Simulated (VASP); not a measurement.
# TiAl3: molecular dynamics, part 3 of 3

Aim: follow TiAl3 in time and read averages from the run. The start is a computed cell from the Materials Project.

VASP 6.6.1, plane waves and PAW; the level of theory is named at each step.

So far. Step 2 (Relax the host): The run ended after 3 ionic steps, 0.006 eV below its first step, once forces and stress met EDIFFG = -0.02.

**3. Molecular dynamics (continued)**

Level of this step: molecular dynamics on a force field learned on the fly from PBE, most frames from the fitted field; plane waves and PAW (Ti, Al) (VASP).

OUTCAR, selected parts (step 3):

```text
 Found      8 irreducible k-points:

   k-points           NKPTS =      8   k-points in BZ     NKDIM =      8   number of bands    NBANDS=     76

   dimension x,y,z NGX =    48 NGY =   48 NGZ =   48
   dimension x,y,z NGXF=    96 NGYF=   96 NGZF=   96

   ENCUT  =  320.0 eV  23.52 Ry    4.85 a.u.  14.85 14.85 14.85*2*pi/ulx,y,z

   NELECT =     104.0000    total number of electrons

 E-fermi :   6.3654

 k-point     1 :       0.0000    0.0000    0.0000
  band No.  band energies     occupation
    ...
     46       5.9981      1.98256
     47       6.0242      1.97566
     48       6.1738      1.84396
     49       6.2190      1.73674
     50       6.2604      1.58915
     51       6.7259      0.01903
     52       6.7815      0.00934
     53       6.8702      0.00299
     54       6.8771      0.00273
     55       6.9923      0.00062
    ...

 k-point     2 :       0.5000   -0.0000    0.0000
  band No.  band energies     occupation
    ...
     49       5.9775      1.98660
     50       6.0722      1.95527
     51       6.2195      1.73537
     52       6.3412      1.15461
     53       6.3640      1.00921
     54       6.4827      0.36145
     55       6.8239      0.00542
     56       7.0206      0.00043
     57       7.1769      0.00006
     58       7.3066      0.00001
    ...

  Total        1.5157992     -3.3769602     -0.0916117     -1.0654367      3.6970816      8.8786336
  in kB        4.5947066    -10.2362777     -0.2776943     -3.2295631     11.2066331     26.9130086
  external PRESSURE =      -1.9730885 kB  Pullay stress =       0.0000000 kB

  energy-cutoff  :      320.00
  volume of cell :      528.56
      direct lattice vectors                 reciprocal lattice vectors
    -3.984989709  3.906028988  8.770828729    -0.000000000  0.127886768  0.057060809
     3.728467701 -3.908217412  8.759239566     0.130946868  0.001199064  0.058961172
     3.949367109  3.949367109 -8.851465771     0.129582492  0.127908287  0.001912182

 POSITION                                       TOTAL-FORCE (eV/Angst)
 -----------------------------------------------------------------------------------
      0.58472      0.43714     -0.02732        -0.428270     -1.159250      1.540659
      2.67230      2.25168     -4.40709        -0.721180      0.363679      0.943525
      2.33834     -1.55211      4.58355         0.296843     -0.323430     -0.610560
      4.59077      0.40593      0.10409        -1.310366     -0.502614     -0.251941
     -1.34148      2.34731      4.65805        -0.203673     -0.866415     -1.063396
      0.57304      4.41379      0.02600        -0.131932     -1.270455      0.082432
      0.44235      0.47289      8.99283        -1.098549     -1.566720     -1.618866
      2.18919      2.23096      4.46268         2.532153      0.899808      0.092342
      2.56681      0.26742      2.39209        -1.138720      0.513039     -0.256606
      4.43462      2.36177     -1.93501        -0.421781     -0.167436     -0.748383
      4.38140     -1.36301      6.35598         0.057685     -1.546625      1.562336
      6.39083      0.13877      2.23387        -0.378008      1.098107     -0.078767
      0.64598      2.18042      6.73944        -1.526504      2.122346      0.565218
      2.27776      4.28036      1.99700         0.938282     -0.296533      1.349639
      2.00349      0.35241     10.93320         2.124057     -0.236540      1.029649
      4.19193      2.31415      6.68924         0.127881      0.491017     -0.585883
      0.53080      2.22369      2.38183        -0.425193     -0.253204     -0.705754
      2.40848      4.46841     -2.02752         0.880850     -0.499422      0.047762
      2.44392      0.43050      6.74680         0.349009     -1.196732     -0.131601
      4.38185      2.16103      2.19150         0.257839      0.534966      0.317879
     -1.65209      4.12086      6.73184         1.198605      0.981926     -0.323995
      0.46480      6.14332      2.23845         0.385822      0.152179      0.020350
      0.27263      2.25119     11.09987         0.401140      0.115919      0.138657
      2.33615      4.32585      6.71375         0.094547      0.137532     -0.941849
      0.54543      0.46843      5.00335        -1.337445     -2.173349     -1.703537
      2.43957      2.26222      0.08817         0.402938      0.524174     -0.227989
      2.52545     -1.57023      8.77267        -0.481589      0.460131      0.465452
      4.57445      0.35268      4.45713        -0.949711      0.478725     -0.682204
     -1.51006      2.37614      8.86608         0.285294      0.369443      0.297448
      0.39702      4.21367      4.26715         0.893952      0.528322      0.472346
      0.47760      0.14845     13.20839        -1.360412      0.925577      0.092333
      2.32170      2.21307      8.74225         0.680127      1.388960      0.909241
 -----------------------------------------------------------------------------------
    total drift:                               -0.006310      0.027122     -0.004059

  FREE ENERGIE OF THE ION-ELECTRON SYSTEM (eV)
  ---------------------------------------------------
  free  energy   TOTEN  =      -159.9279685001 eV

  energy  without entropy=     -159.6223214463  energy(sigma->0) =     -159.77514497

[... 7 further parts left out ...]
```

Under PSTRESS the energies of the steps are enthalpies, with the pressure-volume term.

Rows from the run:

| time (fs) | T (K) | potential (meV/atom) |
| --- | --- | --- |
| 2.0 | 883 | 0.0 |
| 230.0 | 737 | 110.4 |
| 476.0 | 911 | 113.9 |
| 704.0 | 969 | 116.6 |
| 932.0 | 798 | 142.6 |
| 1162.0 | 851 | 136.1 |
| 1408.0 | 908 | 108.6 |
| 1636.0 | 1008 | 116.5 |
| 1864.0 | 736 | 103.8 |
| 2092.0 | 916 | 143.7 |
| 2338.0 | 1237 | 145.2 |
| 2568.0 | 1140 | 114.9 |
| 2796.0 | 919 | 120.3 |
| 3024.0 | 857 | 144.0 |
| 3270.0 | 910 | 107.2 |
| 3500.0 | 844 | 94.9 |

Mean square displacement at the end: Ti 0.032 Å², Al 0.060 Å².

Positions (Å) at 3500.0 fs:

```xyz
32
Lattice="-3.762 3.937 8.562 3.907 -4.015 8.998 3.854 3.854 -8.637" Properties=species:S:1:pos:R:3 pbc="T T T"
Ti    0.566    0.380    0.236
Ti    2.355    2.122   -4.052
Ti    2.439   -1.505    4.599
Ti    4.363    0.209    0.339
Ti   -1.456    2.282    4.378
Ti    0.666    4.249    0.160
Ti    0.711    0.228    8.912
Ti    2.611    2.170    4.660
Al    2.663    0.222    2.469
Al    4.408    2.466   -1.982
Al    4.474   -1.911    7.068
Al    6.342    0.075    2.661
Al    0.780    2.102    6.628
Al    2.829    3.986    2.344
Al    2.665    0.210   11.331
Al    4.595    2.191    6.985
Al    0.683    2.376    2.227
Al    2.428    4.207   -2.058
Al    2.690    0.275    6.901
Al    4.603    2.296    2.574
Al   -1.198    4.205    6.535
Al    0.632    6.178    2.318
Al    0.815    2.013   11.236
Al    2.538    4.134    6.699
Al    0.370    0.330    4.374
Al    2.494    2.015    0.169
Al    2.488   -1.818    8.924
Al    4.542    0.136    4.615
Al   -1.263    2.192    8.809
Al    0.704    4.088    4.539
Al    0.670    0.235   13.398
Al    2.578    2.148    9.097
```

This step gave:

```yaml
electronic_cycles: 1423
electrons: 104
mean_temperature_over_the_second_half: 923.8 K
mean_potential_energy_over_the_second_half: -5.013 eV/atom
mean_volume: 16.60 Å³/atom
first_principles_steps: 118
```

Second half of the stage. Table of pair distribution g(r) by r; read off at these points:

| r (Å) | Al-Al | Al-Ti | Ti-Ti |
| --- | --- | --- | --- |
| 0.04 | 0 | 0 | 0 |
| 0.21 | 0 | 0 | 0 |
| 0.47 | 0 | 0 | 0 |
| 0.64 | 0 | 0 | 0 |
| 0.90 | 0 | 0 | 0 |
| 1.07 | 0 | 0 | 0 |
| 1.24 | 0 | 0 | 0 |
| 1.50 | 0 | 0 | 0 |
| 1.67 | 0 | 0 | 0 |
| 1.84 | 0 | 0 | 0 |
| 2.10 | 0 | 0 | 0 |
| 2.27 | 0 | 0 | 0 |
| 2.53 | 0.76 | 0.933 | 0 |
| 2.70 | 2.84 | 4.51 | 0 |
| 2.79 | 3.60 | 5.95 | 0 |
| 2.87 | 3.56 | 5.44 | 0 |
| 3.13 | 1.23 | 1.69 | 0 |
| 3.30 | 0.284 | 0.388 | 0 |
| 3.47 | 0.17 | 0.007 | 0.371 |
| 3.73 | 0.795 | 0 | 2.15 |
| 3.90 | 1.00 | 0.016 | 3.46 |
| 4.16 | 0.524 | 0.182 | 1.06 |
| 4.33 | 0.345 | 0.332 | 0.106 |
| 4.50 | 0.595 | 0.63 | 0 |
| 4.76 | 1.57 | 2.46 | 0.088 |
| 4.93 | 1.98 | 2.46 | 0.757 |
| 5.01 | 2.05 | 1.70 | 2.06 |
| 5.10 | 1.66 | 1.20 | 4.09 |
| 5.36 | 1.26 | 0.087 | 3.83 |
| 5.53 | 0.931 | 0.22 | 1.94 |
| 5.79 | 0.865 | 0.951 | 0.178 |
| 5.96 | 0.957 | 1.57 | 0.042 |

Beyond half the shortest lattice vector, 3.8 Å, g(r) counts periodic images.

The mean square displacement (Ti) oscillates, so the rows of the table below give means over windows of 100 fs about each position, cut where the curve ends. Its first 14 maxima inside the range that stand out by 2 % of the span (fs: Å²): 90.0: 0.0202, 266.0: 0.0228, 324.0: 0.0266, 442.0: 0.0279, 560.0: 0.0461, 676.0: 0.025, 736.0: 0.0261, 824.0: 0.0193, 882.0: 0.0268, 942.0: 0.0331, 1030.0: 0.0486, 1176.0: 0.0418, 1234.0: 0.0488, 1382.0: 0.0431. Its first 14 minima: 148.0: 0.0133, 294.0: 0.0148, 412.0: 0.0223, 472.0: 0.0154, 648.0: 0.0229, 706.0: 0.0097, 794.0: 0.0156, 852.0: 0.0153, 912.0: 0.0213, 970.0: 0.0221, 1118.0: 0.0142, 1206.0: 0.0233, 1324.0: 0.0234, 1412.0: 0.0184.

From every step, with the plain mean of all displacements taken off; figures from the saved frames alone differ a little. The mean square displacement by time; means over each step:

| time (fs) | Ti (Å²) | Al (Å²) |
| --- | --- | --- |
| 100 | 0.0182 | 0.0283 |
| 200 | 0.0165 | 0.0454 |
| 300 | 0.0215 | 0.0416 |
| 400 | 0.0244 | 0.0422 |
| 500 | 0.0351 | 0.0440 |
| 600 | 0.0304 | 0.0472 |
| 700 | 0.0201 | 0.0407 |
| 800 | 0.0185 | 0.0420 |
| 900 | 0.0242 | 0.0376 |
| 1000 | 0.0368 | 0.0403 |
| 1100 | 0.0250 | 0.0429 |
| 1200 | 0.0361 | 0.0552 |
| 1300 | 0.0353 | 0.0457 |
| 1400 | 0.0304 | 0.0406 |
| 1500 | 0.0254 | 0.0526 |
| 1600 | 0.0237 | 0.0440 |
| 1700 | 0.0292 | 0.0531 |
| 1800 | 0.0285 | 0.0470 |
| 1900 | 0.0265 | 0.0455 |
| 2000 | 0.0286 | 0.0516 |
| 2100 | 0.0307 | 0.0474 |
| 2200 | 0.0365 | 0.0557 |
| 2300 | 0.0392 | 0.0629 |
| 2400 | 0.0403 | 0.0701 |
| 2500 | 0.0408 | 0.0566 |
| 2600 | 0.0369 | 0.0557 |
| 2700 | 0.0213 | 0.0451 |
| 2800 | 0.0192 | 0.0492 |
| 2900 | 0.0324 | 0.0471 |
| 3000 | 0.0295 | 0.0439 |
| 3100 | 0.0233 | 0.0485 |
| 3200 | 0.0270 | 0.0511 |
| 3300 | 0.0265 | 0.0485 |
| 3400 | 0.0272 | 0.0450 |

Root mean square errors on the training set, last refits. Fit errors, by row:

| energy (eV/atom) | force (eV/Å) | stress (kbar) |
| --- | --- | --- |
| 3.37e-4 | 0.02068 | 0.6842 |
| 3.54e-4 | 0.02108 | 0.6851 |
| 3.66e-4 | 0.02125 | 0.6777 |
| 3.79e-4 | 0.02141 | 0.6986 |
| 3.77e-4 | 0.02152 | 0.7026 |

**4. Outcome**

* stage 1 (npt, 900 to 900 K): mean temperature over the second half 924 K, mean volume 16.6 Å³/atom

**Reading.** Over the second half of the last stage the temperature averages 924 K, against a target of 900 K at its end. The stage lasts 3498 fs, and over its second half the mean square displacements average 0.030 Å² for Ti and 0.051 Å² for Al. In the last stage all atoms vibrate about fixed places. The run is short and the cell small, so averages carry sampling noise and a crystal can overheat past its melting point. Pair distances beyond half the cell's width count periodic images.

Run times and hardware (VASP, PBE, TiAl3), all on 4 MPI ranks of Intel Xeon Platinum 8559C (Emerald Rapids), shared host:

| run | atoms | k-mesh | cutoff | wall time |
| --- | --- | --- | --- | --- |
| cell relaxation | 4 | 9×9×9 | 350 eV | 14 s |
| dynamics of 1750 steps and a learned force field | 32 | 2×2×2 | 320 eV | 57 min |

**A check: the k mesh of a metal's dynamics**

The dynamics of TiAl3 has a 2×2×2 mesh on 32 atoms. A supercell needs fewer k points than a small cell, but a metal's forces depend on its Fermi surface, which so few points may not resolve. VASP doesn't warn of that. Single points on the positions of the run's POSCAR and of its CONTCAR, with a tighter EDIFF, measure it:

| k mesh | r.m.s. force error at CONTCAR (meV/Å) | energy at CONTCAR less that at POSCAR (meV/atom) | wall time |
| --- | --- | --- | --- |
| 2×2×2 | 13.5 | 95.0 | 3 min on 4 ranks, 2 runs |
| 3×3×3 | 5.2 | 95.4 | 6.8 min on 4 ranks, 2 runs |
| 4×4×4 | 1.8 | 95.6 | 15 min on 4 ranks, 2 runs |
| 5×5×5 | 0.8 | 95.4 | 16 min on 8 ranks, 2 runs |
| 6×6×6 | reference | 95.2 | 22 min on 8 ranks, 2 runs |

On the first mesh the force components are off by 13 meV/Å (2.2 % of the r.m.s. force), and the energy difference by 0.2 meV/atom. On 4×4×4 those errors are 1.8 meV/Å (0.3 % of the r.m.s. force) and 0.3 meV/atom.

Below, "first run" is the dynamics of TiAl3. The rerun repeats the dynamics from the same start on the 4×4×4 mesh. Changes from the first run's INCAR to the rerun's:

```diff
-KPAR = 4
+KPAR = 32
```

The rerun's KPOINTS:

```
Automatic mesh
0
Gamma
4 4 4
0 0 0
```

KPAR sets how the ranks divide the work, and VASP may round the number of bands up to suit it. The runs side by side (the cell's own deformation is taken out):

| run | k mesh | r.m.s. displacement at the end, less the common drift (Å) | wall time |
| --- | --- | --- | --- |
| first run | 2×2×2 | 0.17 | 57 min on 4 ranks |
| the same again | 2×2×2 | 0.17 | 36 min on 16 ranks |
| rerun | 4×4×4 | 0.17 | 78 min on 32 ranks |

The first run was on 4 MPI ranks of Intel Xeon Platinum 8559C (Emerald Rapids), shared host. The later ones used another build of VASP 6.6.1, on AMD EPYC (Zen 3 and Zen 4) in virtual machines on shared hosts, so their times compare only roughly.

The r.m.s. displacement at the end, less the common drift stays at 0.17 Å. Values from runs this short scatter by chance, so the single points are the cleaner test. By them the first mesh's error is small beside the scatter of so short a run.

[Lines on the potential files, build, host, timing and source positions are cut from VASP's logs without a mark.]

[Logs are printed without paths, hosts, clocks, repeated set-up lines and the standing remarks that a program may print on its own settings, such as how far it seeks lower states.]

[Hosts, paths, dates, database ids (printed as entryN), source tags and the programs' standing remarks are cut or masked in the printed files.]

[Runs that stopped without an error message from VASP are left out.]
